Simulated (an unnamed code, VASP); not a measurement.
# Cross-check of SnO2 between VASP and the unnamed code

Aim: how closely do two programs agree when they are given the same cell, functional and k mesh? The cell is taken from a series of runs on this material, whose earlier steps may have relaxed, scaled, displaced or heated it; both programs get it as it stands.

Calculated with the unnamed code; plane waves, with VASP 6.6.1 beside it; PBE.

## Step 1: Set-up

The cell holds 3 atoms: 1 Sn and 2 O. Its edges and angles: a = 3.225 Å, b = 3.133 Å, c = 28.700 Å, α = 90.0°, β = 90.0°, γ = 121.0°. Vacuum lies along c.

Coordinates:

```xyz
3
Lattice="3.2255 0.0000 0.0000 -1.6127 2.6859 0.0000 0.0000 0.0000 28.7000" Properties=species:S:1:pos:R:3
Sn    0.0000    1.7842   10.0000
O     1.6127    0.8985   11.2259
O     1.6127    0.8985    8.7741
```

## Step 2: VASP: zone-centre phonons, PBE, pair 1

Second derivatives magnify differences that forces hide, and they need a tight electronic threshold.

Lines of VASP's logs that name or quote its potential files are left out.

Input file INCAR:

```
SYSTEM = SnO2
PREC = Accurate
ENCUT = 600
EDIFF = 1E-08
NELM = 120
ISMEAR = 0
SIGMA = 0.01
LREAL = .FALSE.
ALGO = Normal
GGA = PE
NBANDS = 19
LORBIT = 11
LWAVE = .FALSE.
LCHARG = .FALSE.
ISIF = 2
LDIPOL = .TRUE.
IDIPOL = 3
DIPOL = 0.5 0.5 0.348
LVHAR = .TRUE.
IBRION = 8
LASPH = .TRUE.
GGA_COMPAT = .FALSE.
EFERMI = MIDGAP
NELMDL = -8
KPAR = 2
```

Input file POSCAR:

```
SnO2
1.0
    3.2254830621      0.0000000000      0.0000000000
   -1.6127415310      2.6859137224      0.0000000000
    0.0000000000      0.0000000000     28.7000000000
Sn O
1 2
Direct
    0.3321384996      0.6642769993      0.3484320557
    0.6672640835      0.3345281671      0.3911473473
    0.6672640835      0.3345281671      0.3057167640
```

Input file KPOINTS:

```
Automatic mesh
0
Gamma
12 12 1
0 0 0
```

Potentials, in the order of the species: Sn_d and O (PBE family, release 64).

On the command line:

```sh
$ mpirun -np 2 vasp_std
```

Numbers of over 12 decimals in the logs are rounded to 6 here.

Output:

```text
[banner, memory and clock lines left out]
running    2 mpi-ranks, on    1 nodes
 distrk:  each k-point on    1 cores,    2 groups
 distr:  one band on    1 cores,    1 groups

 POSCAR found type information on POSCAR SnO
 POSCAR found :  2 types and       3 ions
 LDA part: xc-table for (Slater+PW92), standard interpolation
 POSCAR, INCAR and KPOINTS ok, starting setup
 FFT: planning ... GRIDC
 FFT: planning ... GRID_SOFT
 FFT: planning ... GRID
 WAVECAR not read
 entering main loop
       N       E                     dE             d eps       ncg     rms          rms(c)
DAV:   1     0.246816769984E+03    0.24682E+03   -0.12302E+04  1842   0.124E+03
DAV:   2     0.179029618622E+02   -0.22891E+03   -0.22050E+03  2249   0.279E+02
DAV:   3    -0.185640117691E+02   -0.36467E+02   -0.36132E+02  1964   0.132E+02
DAV:   4    -0.196828415724E+02   -0.11188E+01   -0.11178E+01  2267   0.285E+01
DAV:   5    -0.197022874730E+02   -0.19446E-01   -0.19444E-01  2114   0.377E+00
DAV:   6    -0.197031447942E+02   -0.85732E-03   -0.85732E-03  2286   0.750E-01
DAV:   7    -0.197031807619E+02   -0.35968E-04   -0.35968E-04  2393   0.131E-01
DAV:   8    -0.197031809721E+02   -0.21019E-06   -0.21023E-06  2286   0.101E-02    0.102E+01
DAV:   9    -0.167487458971E+02    0.29544E+01   -0.15745E+01  2626   0.672E+01    0.436E+00
DAV:  10    -0.167178467784E+02    0.30899E-01   -0.11069E+00  1794   0.801E+00    0.219E+00
DAV:  11    -0.166843701143E+02    0.33477E-01   -0.15390E-01  2264   0.307E+00    0.709E-01
DAV:  12    -0.166791617534E+02    0.52084E-02   -0.18146E-02  2601   0.171E+00    0.158E-01
DAV:  13    -0.166801608218E+02   -0.99907E-03   -0.26522E-03  2032   0.504E-01    0.517E-02
DAV:  14    -0.166803623505E+02   -0.20153E-03   -0.60720E-04  2696   0.286E-01    0.291E-02
[...]
DAV:  21    -0.166807753077E+02   -0.83008E-06   -0.44608E-08  1823   0.105E-03    0.312E-04
DAV:  22    -0.166807757172E+02   -0.40950E-06   -0.27936E-08  1675   0.893E-04    0.115E-04
DAV:  23    -0.166807761443E+02   -0.42713E-06   -0.72061E-09  1698   0.454E-04    0.158E-04
DAV:  24    -0.166807763688E+02   -0.22454E-06   -0.31979E-09  1674   0.390E-04    0.406E-05
DAV:  25    -0.166807765629E+02   -0.19409E-06   -0.14412E-09  1622   0.318E-04    0.558E-05
DAV:  26    -0.166807765926E+02   -0.29645E-07   -0.10353E-10  1825   0.200E-04    0.120E-05
DAV:  27    -0.166807766238E+02   -0.31235E-07   -0.32372E-11  1595   0.906E-05    0.785E-06
DAV:  28    -0.166807766318E+02   -0.79554E-08    0.96328E-11  1589   0.708E-05
   1 F= -.16680777E+02 E0= -.16680777E+02  d E =-.866860-145
 Linear response reoptimize wavefunctions to high precision
DAV:   1    -0.166807766350E+02   -0.32260E-08    0.11660E-10  1558   0.439E-05
DAV:   2    -0.166807766350E+02   -0.43656E-10    0.12151E-10  1343   0.190E-05
 Linear response DOF=           6
 Linear response progress:
  Degree of freedom:   1/  6
       N       E                     dE             d eps       ncg     rms          rms(c)
RMM:   1    -0.200285913144E+00   -0.20029E+00    0.15839E+00  3542   0.170E+01
RMM:   2    -0.205926571436E+00   -0.56407E-02   -0.17294E-02  5092   0.107E+00    0.972E-02
RMM:   3    -0.205570615912E+00    0.35596E-03   -0.14276E-03  5135   0.265E-01    0.531E-02
RMM:   4    -0.205093529166E+00    0.47709E-03   -0.14121E-04  5349   0.932E-02    0.266E-02
RMM:   5    -0.204861547359E+00    0.23198E-03   -0.32392E-05  5422   0.421E-02    0.632E-03
RMM:   6    -0.204859100614E+00    0.24467E-05   -0.49930E-06  5892   0.151E-02    0.280E-03
RMM:   7    -0.204869955317E+00   -0.10855E-04   -0.11376E-06  5757   0.563E-03    0.322E-04
RMM:   8    -0.204870734267E+00   -0.77895E-06   -0.10702E-06  5959   0.218E-03    0.297E-04
RMM:   9    -0.204873016305E+00   -0.22820E-05   -0.56895E-07  5857   0.933E-04    0.226E-05
RMM:  10    -0.204873027341E+00   -0.11036E-07   -0.19900E-07  6160   0.394E-04    0.229E-05
RMM:  11    -0.204873111258E+00   -0.83918E-07   -0.16240E-07  6132   0.184E-04    0.165E-05
RMM:  12    -0.204873172023E+00   -0.60765E-07   -0.64190E-08  6057   0.964E-05    0.336E-06
RMM:  13    -0.204873189281E+00   -0.17258E-07   -0.35857E-08  5912   0.557E-05    0.105E-06
RMM:  14    -0.204873194705E+00   -0.54242E-08   -0.19615E-08  5314   0.358E-05    0.903E-07
 first order change of Fermi-energy  -0.15028E-04
 force on displaced ion       1 direction 1 :  -7.932  -0.003   0.000
 Linear response progress:
  Degree of freedom:   2/  6
       N       E                     dE             d eps       ncg     rms          rms(c)
RMM:   1    -0.199429827022E+00   -0.19943E+00    0.16263E+00  2062   0.170E+01
RMM:   2    -0.205172894632E+00   -0.57431E-02   -0.17461E-02  2967   0.106E+00    0.974E-02
RMM:   3    -0.204815369291E+00    0.35753E-03   -0.14292E-03  3016   0.261E-01    0.536E-02
RMM:   4    -0.204354153134E+00    0.46122E-03   -0.14761E-04  3141   0.911E-02    0.271E-02
RMM:   5    -0.204132551975E+00    0.22160E-03   -0.31777E-05  3202   0.408E-02    0.794E-03
RMM:   6    -0.204115244299E+00    0.17308E-04   -0.38828E-06  3368   0.157E-02    0.344E-03
RMM:   7    -0.204124480539E+00   -0.92362E-05   -0.50147E-07  3386   0.600E-03    0.357E-04
RMM:   8    -0.204126160848E+00   -0.16803E-05   -0.46199E-08  3432   0.231E-03    0.189E-04
RMM:   9    -0.204127707679E+00   -0.15468E-05   -0.17111E-07  3439   0.958E-04    0.448E-05
[...]
RMM:  14    -0.230644503463E+00    0.60943E-05   -0.36252E-06  3176   0.140E-03    0.160E-04
RMM:  15    -0.230640405787E+00    0.40977E-05    0.13076E-07  3423   0.550E-04    0.288E-04
RMM:  16    -0.230634997818E+00    0.54080E-05   -0.12000E-07  3291   0.547E-04    0.355E-05
RMM:  17    -0.230633920615E+00    0.10772E-05   -0.30322E-07  3475   0.174E-04    0.561E-05
RMM:  18    -0.230633354822E+00    0.56579E-06    0.68435E-09  3263   0.144E-04    0.176E-05
RMM:  19    -0.230633115834E+00    0.23899E-06   -0.15871E-07  3350   0.687E-05    0.127E-05
RMM:  20    -0.230632940164E+00    0.17567E-06    0.43480E-08  3243   0.617E-05    0.232E-06
RMM:  21    -0.230632945841E+00   -0.56771E-08   -0.12989E-08  3340   0.212E-05    0.190E-06
 first order change of Fermi-energy   0.12548E+00
 force on displaced ion       1 direction 3 :   0.000   0.005 -17.304
 Linear response progress:
  Degree of freedom:   4/  6
       N       E                     dE             d eps       ncg     rms          rms(c)
RMM:   1    -0.365524904682E+00   -0.36552E+00    0.24515E-01  5946   0.376E+00
RMM:   2    -0.355095109016E+00    0.10430E-01   -0.90213E-03  4722   0.979E-01    0.175E-01
RMM:   3    -0.356616050899E+00   -0.15209E-02   -0.11795E-03  4994   0.276E-01    0.954E-02
RMM:   4    -0.358105165924E+00   -0.14891E-02   -0.40180E-04  4764   0.157E-01    0.157E-02
RMM:   5    -0.358035750543E+00    0.69415E-04   -0.36360E-05  5297   0.454E-02    0.396E-03
RMM:   6    -0.357978560287E+00    0.57190E-04   -0.62562E-06  5518   0.173E-02    0.184E-03
RMM:   7    -0.357981195301E+00   -0.26350E-05   -0.14614E-06  5677   0.673E-03    0.976E-04
RMM:   8    -0.357982525945E+00   -0.13306E-05    0.10186E-06  5614   0.302E-03    0.522E-04
RMM:   9    -0.357982446165E+00    0.79780E-07    0.36807E-07  5690   0.127E-03    0.117E-04
RMM:  10    -0.357982527360E+00   -0.81195E-07   -0.61982E-08  5821   0.523E-04    0.544E-05
RMM:  11    -0.357982463979E+00    0.63381E-07    0.37103E-08  5726   0.212E-04    0.123E-05
RMM:  12    -0.357982695075E+00   -0.23110E-06   -0.20615E-08  5881   0.983E-05    0.590E-06
RMM:  13    -0.357982678322E+00    0.16753E-07   -0.20326E-08  6088   0.503E-05    0.130E-06
RMM:  14    -0.357982701300E+00   -0.22978E-07   -0.25775E-09  5526   0.258E-05    0.783E-07
RMM:  15    -0.357982694877E+00    0.64221E-08   -0.39230E-09  4659   0.177E-05    0.272E-07
 first order change of Fermi-energy   0.18089E-03
 force on displaced ion       2 direction 1 :  -1.176  -0.006   0.001
 Linear response progress:
  Degree of freedom:   5/  6
       N       E                     dE             d eps       ncg     rms          rms(c)
RMM:   1    -0.364121644679E+00   -0.36412E+00    0.25307E-01  3465   0.377E+00
RMM:   2    -0.354681370007E+00    0.94403E-02   -0.89099E-03  2739   0.100E+00    0.168E-01
RMM:   3    -0.356284123131E+00   -0.16028E-02   -0.11977E-03  2917   0.277E-01    0.927E-02
RMM:   4    -0.357759796206E+00   -0.14757E-02   -0.39733E-04  3062   0.155E-01    0.319E-02
RMM:   5    -0.357782788925E+00   -0.22993E-04   -0.44876E-05  3164   0.490E-02    0.117E-02
RMM:   6    -0.357683026010E+00    0.99763E-04   -0.83271E-06  3148   0.223E-02    0.180E-03
RMM:   7    -0.357679653495E+00    0.33725E-05   -0.13490E-06  3316   0.714E-03    0.120E-03
RMM:   8    -0.357687302224E+00   -0.76487E-05   -0.47915E-07  3249   0.372E-03    0.277E-04
RMM:   9    -0.357686152096E+00    0.11501E-05   -0.59325E-08  3133   0.137E-03    0.105E-04
RMM:  10    -0.357686556122E+00   -0.40403E-06   -0.52711E-09  3367   0.566E-04    0.524E-05
RMM:  11    -0.357686463182E+00    0.92940E-07    0.17802E-08  3354   0.251E-04    0.189E-05
RMM:  12    -0.357686599120E+00   -0.13594E-06   -0.26426E-08  3440   0.110E-04    0.116E-05
RMM:  13    -0.357686583884E+00    0.15236E-07    0.18875E-08  3312   0.460E-05    0.193E-06
RMM:  14    -0.357686577865E+00    0.60184E-08    0.22011E-09  3533   0.237E-05    0.140E-06
 first order change of Fermi-energy   0.57657E-01
 force on displaced ion       2 direction 2 :  -0.000  -1.988  -0.444
 Linear response progress:
  Degree of freedom:   6/  6
       N       E                     dE             d eps       ncg     rms          rms(c)
RMM:   1    -0.407455303022E+00   -0.40746E+00    0.31248E-01  3729   0.424E+00
RMM:   2    -0.391495168624E+00    0.15960E-01   -0.21981E-02  3152   0.109E+00    0.432E-01
RMM:   3    -0.393906948875E+00   -0.24118E-02   -0.20408E-02  3043   0.793E-01    0.516E-01
[... 3 lines left out ...]
RMM:   7    -0.390303927049E+00   -0.18802E-04   -0.59748E-06  2976   0.189E-02    0.254E-03
RMM:   8    -0.390329712174E+00   -0.25785E-04   -0.14335E-06  3236   0.733E-03    0.133E-03
RMM:   9    -0.390387892979E+00   -0.58181E-04   -0.21881E-06  3000   0.584E-03    0.784E-04
RMM:  10    -0.390398022458E+00   -0.10129E-04   -0.20113E-07  3281   0.246E-03    0.370E-04
RMM:  11    -0.390407380085E+00   -0.93576E-05   -0.15467E-07  3038   0.195E-03    0.186E-04
RMM:  12    -0.390407660913E+00   -0.28083E-06   -0.39719E-07  3226   0.909E-04    0.139E-04
RMM:  13    -0.390406201630E+00    0.14593E-05    0.37853E-07  3392   0.669E-04    0.559E-05
RMM:  14    -0.390404254757E+00    0.19469E-05    0.18499E-07  3159   0.345E-04    0.285E-05
RMM:  15    -0.390402423473E+00    0.18313E-05    0.50786E-08  3333   0.192E-04    0.210E-05
RMM:  16    -0.390400879606E+00    0.15439E-05    0.42940E-08  3178   0.141E-04    0.904E-06
RMM:  17    -0.390400254632E+00    0.62497E-06    0.51271E-08  3269   0.955E-05    0.390E-06
RMM:  18    -0.390400024963E+00    0.22967E-06    0.95268E-08  3323   0.605E-05    0.232E-06
RMM:  19    -0.390399942427E+00    0.82536E-07   -0.12027E-08  3259   0.378E-05    0.101E-06
RMM:  20    -0.390399962725E+00   -0.20298E-07    0.32658E-09  3331   0.216E-05    0.645E-07
RMM:  21    -0.390399984038E+00   -0.21313E-07    0.18046E-08  3176   0.176E-05    0.430E-07
RMM:  22    -0.390400030741E+00   -0.46704E-07   -0.18387E-08  3082   0.166E-05    0.266E-07
RMM:  23    -0.390400048882E+00   -0.18140E-07   -0.24976E-09  3007   0.130E-05    0.122E-07
RMM:  24    -0.390400057742E+00   -0.88606E-08   -0.66482E-09  2807   0.123E-05    0.629E-08
 first order change of Fermi-energy  -0.79138E+00
 force on displaced ion       2 direction 3 :  -0.000  -0.519 -17.594
 Linear response finished
```

Parts of OUTCAR (step 2):

```text
ion  position               nearest neighbor table
   1  0.332  0.664  0.348-   2 2.18   3 2.18   2 2.21   2 2.21   3 2.21   3 2.21
   2  0.667  0.335  0.391-   1 2.18   1 2.21   1 2.21
   3  0.667  0.335  0.306-   1 2.18   1 2.21   1 2.21

  LATTYP: Found a base centered orthorhombic cell.
 ALAT       =     3.2254830621
 B/A-ratio  =     1.6654334688
 C/A-ratio  =     8.8978920203

 Subroutine GETGRP returns: Found  4 space group operations
 (whereof  2 operations were pure point group operations)

The static configuration has the point symmetry C_1h.
 The point group associated with its full space group is C_2v.

 Found     43 irreducible k-points:

   k-points           NKPTS =     43   k-points in BZ     NKDIM =     43   number of bands    NBANDS=     19

   dimension x,y,z NGX =    28 NGY =   28 NGZ =  240
   dimension x,y,z NGXF=    56 NGYF=   56 NGZF=  480

   ENCUT  =  600.0 eV  44.10 Ry    6.64 a.u.   6.44  6.26 57.32*2*pi/ulx,y,z

   NELECT =      26.0000    total number of electrons

 k-points in reciprocal lattice and weights: Automatic mesh
   0.00000000  0.00000000  0.00000000       0.007
   0.08333333  0.00000000  0.00000000       0.028
   0.16666667 -0.00000000  0.00000000       0.028
   0.25000000 -0.00000000  0.00000000       0.028
   0.33333333  0.00000000  0.00000000       0.028
   0.41666667  0.00000000  0.00000000       0.028
   0.50000000 -0.00000000  0.00000000       0.014
   0.00000000  0.08333333  0.00000000       0.014
   0.08333333  0.08333333  0.00000000       0.028
[...]
0.16666667  0.41666667  0.00000000       0.014
   0.00000000  0.50000000  0.00000000       0.007

 dipolmoment           0.000000      0.000000     -0.000000 electrons x Angstroem

 average (electrostatic) potential at core
       1-112.4893       2 -80.3040       3 -80.3040

  Total       -2.8318547     -0.8386205      0.0740887     -0.0000000      0.0000000      0.0000000
  in kB      -18.2478970     -5.4039005      0.4774129     -0.0000000      0.0000000      0.0000000
  external PRESSURE =      -7.7247949 kB  Pullay stress =       0.0000000 kB

  energy-cutoff  :      600.00
  volume of cell :      248.64
      direct lattice vectors                 reciprocal lattice vectors
     3.225483062  0.000000000  0.000000000     0.310031081  0.186156389  0.000000000
    -1.612741531  2.685913722  0.000000000     0.000000000  0.372312778  0.000000000
     0.000000000  0.000000000 28.700000000     0.000000000  0.000000000  0.034843206

 POSITION                                       TOTAL-FORCE (eV/Angst)
 -----------------------------------------------------------------------------------
     -0.00000      1.78419     10.00000        -0.000000     -0.013911     -0.000000
      1.61274      0.89851     11.22593         0.000000      0.006956      0.062086
      1.61274      0.89851      8.77407         0.000000      0.006956     -0.062086
 -----------------------------------------------------------------------------------
    total drift:                                0.000000      0.000565     -0.000050

 Eigenvectors and eigenvalues of the dynamical matrix
 ----------------------------------------------------

   1 f  =   18.456394 THz   115.964946 2PiTHz  615.639050 cm-1    76.329480 meV
             X         Y         Z           dx          dy          dz
     -0.000000  1.784191 10.000000     0.000000    0.014369    0.000000
      1.612742  0.898514 11.225929    -0.000000   -0.019236   -0.706772
      1.612742  0.898514  8.774071    -0.000000   -0.019236    0.706772

   2 f  =   15.304055 THz    96.158215 2PiTHz  510.488333 cm-1    63.292458 meV
             X         Y         Z           dx          dy          dz
     -0.000000  1.784191 10.000000    -0.000000    0.000000    0.395530
      1.612742  0.898514 11.225929    -0.000000   -0.024371   -0.648987
      1.612742  0.898514  8.774071     0.000000    0.024371   -0.648987

   3 f  =    9.416119 THz    59.163219 2PiTHz  314.087916 cm-1    38.941921 meV
             X         Y         Z           dx          dy          dz
     -0.000000  1.784191 10.000000    -0.000000   -0.460330    0.000000
      1.612742  0.898514 11.225929     0.000000    0.627355   -0.021754
      1.612742  0.898514  8.774071     0.000000    0.627355    0.021754

   4 f  =    8.781366 THz    55.174947 2PiTHz  292.914828 cm-1    36.316794 meV
             X         Y         Z           dx          dy          dz
     -0.000000  1.784191 10.000000    -0.460204    0.000000    0.000000
      1.612742  0.898514 11.225929     0.627779   -0.000000    0.000000
      1.612742  0.898514  8.774071     0.627779   -0.000000   -0.000000

   5 f/i=    0.004759 THz     0.029901 2PiTHz    0.158738 cm-1     0.019681 meV
             X         Y         Z           dx          dy          dz
     -0.000000  1.784191 10.000000     0.000000    0.887632    0.000000
      1.612742  0.898514 11.225929     0.000000    0.325661    0.000159
      1.612742  0.898514  8.774071     0.000000    0.325661   -0.000159

   6 f/i=    0.005809 THz     0.036498 2PiTHz    0.193763 cm-1     0.024024 meV
             X         Y         Z           dx          dy          dz
     -0.000000  1.784191 10.000000     0.887813   -0.000000    0.000000
      1.612742  0.898514 11.225929     0.325413   -0.000000   -0.000000
      1.612742  0.898514  8.774071     0.325413   -0.000000    0.000000

   7 f/i=    1.094392 THz     6.876265 2PiTHz   36.504973 cm-1     4.526038 meV
             X         Y         Z           dx          dy          dz
     -0.000000  1.784191 10.000000    -0.000000   -0.000000    0.918044
      1.612742  0.898514 11.225929    -0.000000    0.031569    0.278569
      1.612742  0.898514  8.774071     0.000000   -0.031569    0.278569

   8 f/i=    3.101708 THz    19.488606 2PiTHz  103.461843 cm-1    12.827628 meV
             X         Y         Z           dx          dy          dz
     -0.000000  1.784191 10.000000    -0.000000    0.000000    0.027397
      1.612742  0.898514 11.225929     0.000000   -0.705981    0.034860
      1.612742  0.898514  8.774071    -0.000000    0.705981    0.034860

   9 f/i=    4.985327 THz    31.323732 2PiTHz  166.292604 cm-1    20.617646 meV
             X         Y         Z           dx          dy          dz
     -0.000000  1.784191 10.000000    -0.000000    0.000000   -0.000000
      1.612742  0.898514 11.225929     0.707107    0.000000   -0.000000
      1.612742  0.898514  8.774071    -0.707107   -0.000000   -0.000000

 ELASTIC MODULI CONTR FROM IONIC RELAXATION (kBar)
 Direction    XX          YY          ZZ          XY          YZ          ZX
 --------------------------------------------------------------------------------
 XX          -6.2143     -5.6144    -52.4917     -0.0000      0.0000      0.0000
 YY          -5.6144    -19.8870    -68.3033     -0.0000      0.0000      0.0000
 ZZ         -52.4917    -68.3033   -472.8219     -0.0000      0.0000      0.0000
 XY          -0.0000     -0.0000     -0.0000     -0.7090     -0.0000     -0.0000
 YZ           0.0000      0.0000      0.0000     -0.0000     -0.3791     -0.0000
 ZX           0.0000      0.0000      0.0000     -0.0000     -0.0000     -0.0000
 --------------------------------------------------------------------------------

 vacuum level on the upper side and lower side of the slab         2.140         2.140
```

The gap is read on the k-mesh alone, so it is an upper bound where the band edges lie off the mesh. Energies printed during the response cycles are not total energies of the cell.

## Rerun: the dipole correction in a response run

The input of VASP's phonon run in step 2 combines linear response (IBRION = 8) with the dipole correction (LDIPOL). VASP doesn't warn of that, but in this version the combination can spoil the modes that move atoms along the normal. The modes show it: a free slab can be moved in any direction at no cost, so three of them must be zero, yet only two lie within 10 cm⁻¹ of zero.

The rerun leaves the dipole correction out. Changes to INCAR:

```diff
-LDIPOL = .TRUE.
-IDIPOL = 3
-DIPOL = 0.5 0.5 0.348
-LVHAR = .TRUE.
-KPAR = 2
+KPAR = 8
```

KPAR shares the k points among the ranks. Before and after:

| run | LDIPOL |
| --- | --- |
| first run | on |
| rerun | off |
| finite displacements | on |

The modes in cm⁻¹, with imaginary ones negative and each column sorted, so that a row need not be the same vibration throughout:

| no. | first run | rerun | finite displacements |
| --- | --- | --- | --- |
| 1 | -166.3 | -166.3 | -168.6 |
| 2 | -103.5 | -103.3 | -105.4 |
| 3 | -36.5 | -0.2 | -0.1 |
| 4 | -0.2 | -0.2 | -0.1 |
| 5 | -0.2 | 0.3 | 0.3 |
| 6 | 292.9 | 292.9 | 293.0 |
| 7 | 314.1 | 314.1 | 314.3 |
| 8 | 510.5 | 483.6 | 486.1 |
| 9 | 615.6 | 614.9 | 614.8 |

Finite displacements (IBRION = 6) are an independent check, and do work with the dipole correction. Row by row, the rerun and that check differ by at most 2.5 cm⁻¹. The first run was on 2 MPI ranks of Intel Xeon Platinum 8488C (Sapphire Rapids), shared host. The new runs used another build of VASP 6.6.1, on 8 MPI ranks of AMD EPYC (Zen 4) in a virtual machine, shared host.

Row by row, the first run and the rerun differ most at no. 3 (-36.5 against -0.2 cm⁻¹) and no. 8 (510.5 against 483.6 cm⁻¹). The new values replace the first ones. The other numbers above are still those of the first settings.

(Continued in part 2 of 3.)

[Lines on the potential files, build, host, timing and source positions are cut from VASP's logs without a mark.]

[Logs are printed without paths, hosts, clocks, repeated set-up lines and the standing remarks that a program may print on its own settings, such as how far it seeks lower states.]

[Hosts, paths, dates, database ids (printed as entryN), source tags and the programs' standing remarks are cut or masked in the printed files.]

[VASP runs that did not converge can be left out without a line of their own.]
